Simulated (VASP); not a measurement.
# A point defect in Bi2Se3 (Paraguanajuatite), part 4 of 7

How easily does a point defect form in Bi2Se3 (Paraguanajuatite)? The host is relaxed first, then a supercell is run with and without the defect. The start is a cell from a database of measured crystal structures.

VASP 6.6.1, plane waves and PAW; the level of theory is named at each step.

So far. Step 2 (The host at zero pressure): An edge changed by 6 % against the database cell. Without a dispersion term, weakly bound directions of a crystal swell by this much or more. Step 3 (Relax the host again, on a new basis): The start already met the threshold, so nothing moved.

### Step 4. The host's dielectric tensor, for the charge correction (continued)

Level of this step: PBE; plane waves and PAW (Bi, Se) (VASP).

From OUTCAR (step 4):

```text
The static configuration has the point symmetry D_3d.

 Found     32 irreducible k-points:

   k-points           NKPTS =     32   k-points in BZ     NKDIM =     32   number of bands    NBANDS=     20

   ENCUT  =  300.0 eV  22.05 Ry    4.70 a.u.  14.72 14.72 14.72*2*pi/ulx,y,z

   NELECT =      28.0000    total number of electrons

  Total        1.3310445      1.3310445      1.2581908      0.0000000     -0.0000000      0.0000000
  in kB       14.0706469     14.0706469     13.3005008      0.0000000     -0.0000000      0.0000000
  external PRESSURE =      13.8139316 kB  Pullay stress =       0.0000000 kB

  energy-cutoff  :      300.00
  volume of cell :      151.56
      direct lattice vectors                 reciprocal lattice vectors
     2.077073632  1.199199021 10.141324945     0.240723291  0.138981657  0.032868815
    -2.077073632  1.199199021 10.141324945    -0.240723291  0.138981657  0.032868815
     0.000000000 -2.398398042 10.141324945     0.000000000 -0.277963313  0.032868815

 POSITION                                       TOTAL-FORCE (eV/Angst)
 -----------------------------------------------------------------------------------
      0.00000     -0.00000     18.34887         0.000000     -0.000000      0.105168
      0.00000     -0.00000     12.07511         0.000000      0.000000     -0.105168
      0.00000     -0.00000     23.77136         0.000000     -0.000000      0.205711
      0.00000     -0.00000      6.65261         0.000000      0.000000     -0.205711
      0.00000      0.00000      0.00000         0.000000      0.000000     -0.000000
 -----------------------------------------------------------------------------------
    total drift:                                0.000000      0.000000      0.000000

 MACROSCOPIC STATIC DIELECTRIC TENSOR (including local field effects in DFT)
 ------------------------------------------------------
          19.106016     0.000000     0.000000
          -0.000000    19.106016    -0.000000
           0.000000    -0.000000    10.127113
 ------------------------------------------------------

 PIEZOELECTRIC TENSOR (including local field effects)  for field in x, y, z        (C/m^2)
          XX          YY          ZZ          XY          YZ          ZX
  --------------------------------------------------------------------------------
  x     0.00000     0.00000     0.00000     0.00000     0.00000     0.00000
  y     0.00000     0.00000     0.00000     0.00000     0.00000     0.00000
  z     0.00000     0.00000     0.00000     0.00000     0.00000     0.00000

 BORN EFFECTIVE CHARGES (including local field effects) (in |e|, cummulative output)
 ---------------------------------------------------------------------------------
 ion    1
    1     6.48107     0.00000     0.00000
    2     0.00000     6.48107    -0.00000
    3     0.00000    -0.00000     1.67894
 ion    2
    1     6.48107     0.00000     0.00000
    2     0.00000     6.48107    -0.00000
    3     0.00000    -0.00000     1.67894
 ion    3
    1    -4.09243     0.00000     0.00000
    2     0.00000    -4.09243     0.00000
    3     0.00000     0.00000    -0.50785
 ion    4
    1    -4.09243     0.00000     0.00000
    2     0.00000    -4.09243     0.00000
    3     0.00000     0.00000    -0.50785
 ion    5
    1    -4.77729     0.00000     0.00000
    2     0.00000    -4.77729     0.00000
    3     0.00000     0.00000    -2.34218

 Eigenvectors and eigenvalues of the dynamical matrix
 ----------------------------------------------------

   1 f  =    5.415865 THz    34.028882 2PiTHz  180.653803 cm-1    22.398207 meV
             X         Y         Z           dx          dy          dz
      0.000000 -0.000000 18.348869    -0.000000   -0.000000    0.408068
      0.000000 -0.000000 12.075105     0.000000    0.000000   -0.408068
      0.000000 -0.000000 23.771362    -0.000000   -0.000000    0.577478
      0.000000 -0.000000  6.652613     0.000000    0.000000   -0.577478
      0.000000  0.000000  0.000000    -0.000000    0.000000   -0.000000

   2 f  =    5.051845 THz    31.741678 2PiTHz  168.511410 cm-1    20.892743 meV
             X         Y         Z           dx          dy          dz
      0.000000 -0.000000 18.348869     0.000000    0.000000   -0.392029
      0.000000 -0.000000 12.075105     0.000000    0.000000   -0.392029
      0.000000 -0.000000 23.771362    -0.000000   -0.000000    0.583377
      0.000000 -0.000000  6.652613    -0.000000   -0.000000    0.583377
      0.000000  0.000000  0.000000     0.000000    0.000000    0.109400

   3 f  =    4.541593 THz    28.535668 2PiTHz  151.491223 cm-1    18.782509 meV
             X         Y         Z           dx          dy          dz
      0.000000 -0.000000 18.348869     0.000000    0.000000    0.164334
      0.000000 -0.000000 12.075105     0.000000    0.000000    0.164334
      0.000000 -0.000000 23.771362    -0.000000   -0.000000    0.197777
      0.000000 -0.000000  6.652613    -0.000000   -0.000000    0.197777
      0.000000  0.000000  0.000000     0.000000    0.000000   -0.931535

   4 f  =    4.041132 THz    25.391183 2PiTHz  134.797664 cm-1    16.712773 meV
             X         Y         Z           dx          dy          dz
      0.000000 -0.000000 18.348869     0.306610   -0.000000   -0.000000
      0.000000 -0.000000 12.075105    -0.306610    0.000000    0.000000
[...]
0.000000 -0.000000 18.348869     0.131647   -0.000001    0.000000
      0.000000 -0.000000 12.075105     0.131647   -0.000001   -0.000000
      0.000000 -0.000000 23.771362    -0.530948    0.000003   -0.000000
      0.000000 -0.000000  6.652613    -0.530948    0.000003    0.000000
      0.000000  0.000000  0.000000     0.633662   -0.000003   -0.000000

   7 f  =    4.030287 THz    25.323042 2PiTHz  134.435914 cm-1    16.667922 meV
             X         Y         Z           dx          dy          dz
      0.000000 -0.000000 18.348869     0.000001    0.131647    0.000000
      0.000000 -0.000000 12.075105     0.000001    0.131647    0.000000
      0.000000 -0.000000 23.771362    -0.000003   -0.530948   -0.000000
      0.000000 -0.000000  6.652613    -0.000003   -0.530948   -0.000000
      0.000000  0.000000  0.000000     0.000003    0.633662    0.000000

   8 f  =    2.537231 THz    15.941894 2PiTHz   84.632924 cm-1    10.493140 meV
             X         Y         Z           dx          dy          dz
      0.000000 -0.000000 18.348869    -0.404258    0.000006    0.000000
      0.000000 -0.000000 12.075105    -0.404258    0.000006   -0.000000
      0.000000 -0.000000 23.771362     0.312343   -0.000005   -0.000000
      0.000000 -0.000000  6.652613     0.312343   -0.000005    0.000000
      0.000000  0.000000  0.000000     0.691401   -0.000011   -0.000000

   9 f  =    2.537231 THz    15.941894 2PiTHz   84.632924 cm-1    10.493140 meV
             X         Y         Z           dx          dy          dz
      0.000000 -0.000000 18.348869    -0.000006   -0.404258   -0.000000
      0.000000 -0.000000 12.075105    -0.000006   -0.404258   -0.000000
      0.000000 -0.000000 23.771362     0.000005    0.312343    0.000000
      0.000000 -0.000000  6.652613     0.000005    0.312343    0.000000
      0.000000  0.000000  0.000000     0.000011    0.691401    0.000000

  10 f  =    2.029452 THz    12.751421 2PiTHz   67.695223 cm-1     8.393134 meV
             X         Y         Z           dx          dy          dz
      0.000000 -0.000000 18.348869     0.000000   -0.000000    0.577478
      0.000000 -0.000000 12.075105     0.000000    0.000000   -0.577478
      0.000000 -0.000000 23.771362    -0.000000    0.000000   -0.408068
      0.000000 -0.000000  6.652613    -0.000000   -0.000000    0.408068
      0.000000  0.000000  0.000000    -0.000000    0.000000   -0.000000

  11 f  =    1.194023 THz     7.502265 2PiTHz   39.828307 cm-1     4.938078 meV
             X         Y         Z           dx          dy          dz
      0.000000 -0.000000 18.348869    -0.637174   -0.000003   -0.000000
      0.000000 -0.000000 12.075105     0.637174    0.000003    0.000000
      0.000000 -0.000000 23.771362     0.306610    0.000002   -0.000000
      0.000000 -0.000000  6.652613    -0.306610   -0.000002    0.000000
      0.000000  0.000000  0.000000     0.000000   -0.000000    0.000000

  12 f  =    1.194023 THz     7.502265 2PiTHz   39.828307 cm-1     4.938078 meV
             X         Y         Z           dx          dy          dz
      0.000000 -0.000000 18.348869    -0.000003    0.637174    0.000000
      0.000000 -0.000000 12.075105     0.000003   -0.637174   -0.000000
      0.000000 -0.000000 23.771362     0.000002   -0.306610   -0.000000
      0.000000 -0.000000  6.652613    -0.000002    0.306610    0.000000
      0.000000  0.000000  0.000000     0.000000   -0.000000   -0.000000

  13 f/i=    0.000678 THz     0.004259 2PiTHz    0.022612 cm-1     0.002804 meV
             X         Y         Z           dx          dy          dz
      0.000000 -0.000000 18.348869     0.541493    0.161337   -0.000000
      0.000000 -0.000000 12.075105     0.541493    0.161337   -0.000000
      0.000000 -0.000000 23.771362     0.332729    0.099136   -0.000000
      0.000000 -0.000000  6.652613     0.332729    0.099136   -0.000000
      0.000000  0.000000  0.000000     0.332592    0.099095   -0.000000

  14 f/i=    0.000678 THz     0.004259 2PiTHz    0.022612 cm-1     0.002804 meV
             X         Y         Z           dx          dy          dz
      0.000000 -0.000000 18.348869     0.161337   -0.541493    0.000000
      0.000000 -0.000000 12.075105     0.161337   -0.541493    0.000000
      0.000000 -0.000000 23.771362     0.099136   -0.332729    0.000000
      0.000000 -0.000000  6.652613     0.099136   -0.332729    0.000000
      0.000000  0.000000  0.000000     0.099095   -0.332592    0.000000

  15 f/i=    0.002289 THz     0.014382 2PiTHz    0.076352 cm-1     0.009466 meV
             X         Y         Z           dx          dy          dz
      0.000000 -0.000000 18.348869     0.000000   -0.000000   -0.565073
      0.000000 -0.000000 12.075105     0.000000   -0.000000   -0.565073
      0.000000 -0.000000 23.771362     0.000000   -0.000000   -0.347210
      0.000000 -0.000000  6.652613     0.000000   -0.000000   -0.347210
      0.000000  0.000000  0.000000     0.000000   -0.000000   -0.346806

 MACROSCOPIC STATIC DIELECTRIC TENSOR IONIC CONTRIBUTION
 ------------------------------------------------------
          48.620108     0.000000     0.000000
           0.000000    48.620108    -0.000000
           0.000000    -0.000000     1.362993
 ------------------------------------------------------

 ELASTIC MODULI CONTR FROM IONIC RELAXATION (kBar)
 Direction    XX          YY          ZZ          XY          YZ          ZX
 --------------------------------------------------------------------------------
 XX        -336.5895   -108.1338   -378.1386     -0.0000    234.7241      0.0000
 YY        -108.1338   -336.5895   -378.1386     -0.0000   -234.7241      0.0000
 ZZ        -378.1386   -378.1386   -680.1373     -0.0000      0.0000      0.0000
 XY          -0.0000     -0.0000     -0.0000   -114.2279     -0.0000    230.3018
 YZ         234.7241   -234.7241      0.0000     -0.0000   -482.9241      0.0000
 ZX           0.0000      0.0000      0.0000    230.3018      0.0000   -465.4355
 --------------------------------------------------------------------------------

 PIEZOELECTRIC TENSOR IONIC CONTR  for field in x, y, z        (C/m^2)
          XX          YY          ZZ          XY          YZ          ZX
  --------------------------------------------------------------------------------
  x     0.00000     0.00000     0.00000    -0.00000    -0.00000     0.00000
  y    -0.00000     0.00000     0.00000    -0.00000     0.00000     0.00000
  z    -0.00000    -0.00000    -0.00000    -0.00000    -0.00000     0.00000

[... 4 parts as in an earlier step ...]

[... 2 further parts left out ...]
```

CONTCAR:

```
Bi2Se3
   1.00000000000000
     2.0770736324999999    1.1991990208000001   10.1413249446999991
    -2.0770736324999999    1.1991990208000001   10.1413249446999991
     0.0000000000000000   -2.3983980417000001   10.1413249446999991
  Bi              Se
     2     3
Direct
     0.6031055953000006    0.6031055953000006    0.6031055953000006
     0.3968944046999994    0.3968944046999994    0.3968944046999994
     0.7813364902999993    0.7813364902999993    0.7813364902999993
     0.2186635097000007    0.2186635097000007    0.2186635097000007
     0.0000000000000000    0.0000000000000000    0.0000000000000000
```

Energies printed during the response cycles are not total energies of the cell. With a direct gap this small, the dielectric response converges slowly with the mesh, so tensor and charges are uncertain; a mesh that holds the point of the least gap tends to give too large a tensor.

Numbers from this step:

| Property | Result |
| --- | --- |
| pressure of the cell | 1.381 GPa |
| largest force of the cell | 0.2057 eV/Å |
| Fermi energy | 3.665 eV |
| gap on the k-mesh | 0.5892 eV |
| least direct gap on the k-mesh | 0.5892 eV |

Electronic dielectric tensor with local fields:

```
19.11  0.00  0.00
 0.00 19.11  0.00
 0.00  0.00 10.13
```

Ionic part of the static dielectric tensor:

```
48.62  0.00  0.00
 0.00 48.62  0.00
 0.00  0.00  1.36
```

Born effective charge (e), principal values of the symmetric part by kind of site:

| atom | atoms with these values | low | middle | high | mean |
| --- | --- | --- | --- | --- | --- |
| Bi1 | 2 | 1.68 | 6.48 | 6.48 | 4.88 |
| Se3 | 2 | -4.09 | -4.09 | -0.51 | -2.90 |
| Se5 | 1 | -4.78 | -4.78 | -2.34 | -3.97 |

In full for Se5:

```
-4.78  0.00  0.00
 0.00 -4.78  0.00
 0.00  0.00 -2.34
```

Lines of the infrared spectrum (strongest = 100):

| position (cm⁻¹) | lines merged | squared mode dipole, relative |
| --- | --- | --- |
| 40 | 2 | 0.0 |
| 68 | 1 | 0.0 |
| 85 | 2 | 100 |
| 134 | 2 | 6.8 |
| 135 | 2 | 0.0 |
| 151 | 1 | 3.3 |
| 169 | 1 | 1.7 |
| 181 | 1 | 0.0 |

The electrons screen with a mean of 16.11 and the ions add 32.87; the sum enters the correction.

Wall times in the study that this comes from, which may hold more runs than are used here (VASP), all on 4 MPI ranks of Intel Xeon 6975P-C (Granite Rapids), shared host:

| run | level | formula | atoms | k-mesh | cutoff | runs | wall time |
| --- | --- | --- | --- | --- | --- | --- | --- |
| cell relaxation | r2SCAN | Bi2Se3 | 5 | 5×5×5 | 350 eV | 2 | 98 s to 12 min each |
| DFPT phonons and dielectric response | PBE | Bi2Se3 | 5 | 6×6×6 | 300 eV | 1 | 15 min |
| SCF | r2SCAN | Bi2Se3 | 30 | 2×4×1 | 300 eV | 1 | 19 min |
| cell relaxation | r2SCAN | Se | 3 | 7×7×6 | 300 eV | 1 | 15 s |
| cell relaxation | r2SCAN | Bi | 2 | 7×7×7 | 300 eV | 1 | 36 s |

### Correction: too coarse a k mesh for the dielectric tensor

The dielectric tensor of the dielectric run of Bi2Se3 at PBE comes from a 6×6×6 mesh. It converges far more slowly with the k mesh than the energy does, because the transitions with the least energy weigh most and often lie in a small part of the zone. VASP doesn't warn of that, so only denser meshes can show it.

The rerun has a denser mesh (without the modes, to save time). Changes to INCAR:

```diff
-KPAR = 4
+KPAR = 1
-IBRION = 8
-NSW = 1
```

KPOINTS:

```
Automatic mesh
0
Gamma
18 18 18
0 0 0
```

VASP rounds the bands to 32 for these ranks. Before and after:

| run | k mesh | ε∞ xx | ε∞ zz | Born charge xx of the first Bi (e) | Born charge zz of the first Bi (e) | wall time |
| --- | --- | --- | --- | --- | --- | --- |
| first run | 6×6×6 | 19.106 | 10.127 | 6.481 | 1.679 | 15 min |
| the same again | 6×6×6 | 19.106 | 10.127 | 6.481 | 1.679 | 25 min |
| test | 9×9×9 | 19.174 | 9.757 | 6.417 | 1.813 | 19 min |
| test | 12×12×12 | 18.725 | 9.583 | 6.362 | 1.841 | 35 min |
| rerun | 18×18×18 | 18.693 | 9.538 | 6.355 | 1.849 | 2 h |

The last step of the series changes these results by at most 0.045 in ε∞ and 0.009 e, which is about how well the rerun is converged in this setting. The first run was on 4 MPI ranks of Intel Xeon 6975P-C (Granite Rapids), shared host. The new runs used another build of VASP 6.6.1, on 16 MPI ranks of AMD EPYC (Zen 3) in a virtual machine, shared host.

ε∞ xx goes from 19.106 to 18.693 (-2.2 %), ε∞ zz goes from 10.127 to 9.538 (-5.8 %) and the Born charge zz of the first Bi goes from 1.679 to 1.849 e (+10.1 %). These values supersede the first ones. Other numbers and conclusions above still rest on the first settings, and may be off too.

(Part 4 of 7 ends here.)

[Lines on the potential files, build, host, timing and source positions are cut from VASP's logs without a mark.]

[Logs are printed without paths, hosts, clocks, repeated set-up lines and the standing remarks that a program may print on its own settings, such as how far it seeks lower states.]

[Hosts, paths, dates, database ids (printed as entryN), source tags and the programs' standing remarks are cut or masked in the printed files.]

[In band tables of VASP the shares of atoms and orbitals are scaled to a sum of 1 inside the atoms' spheres.]

[Runs that stopped without an error message from VASP are left out.]
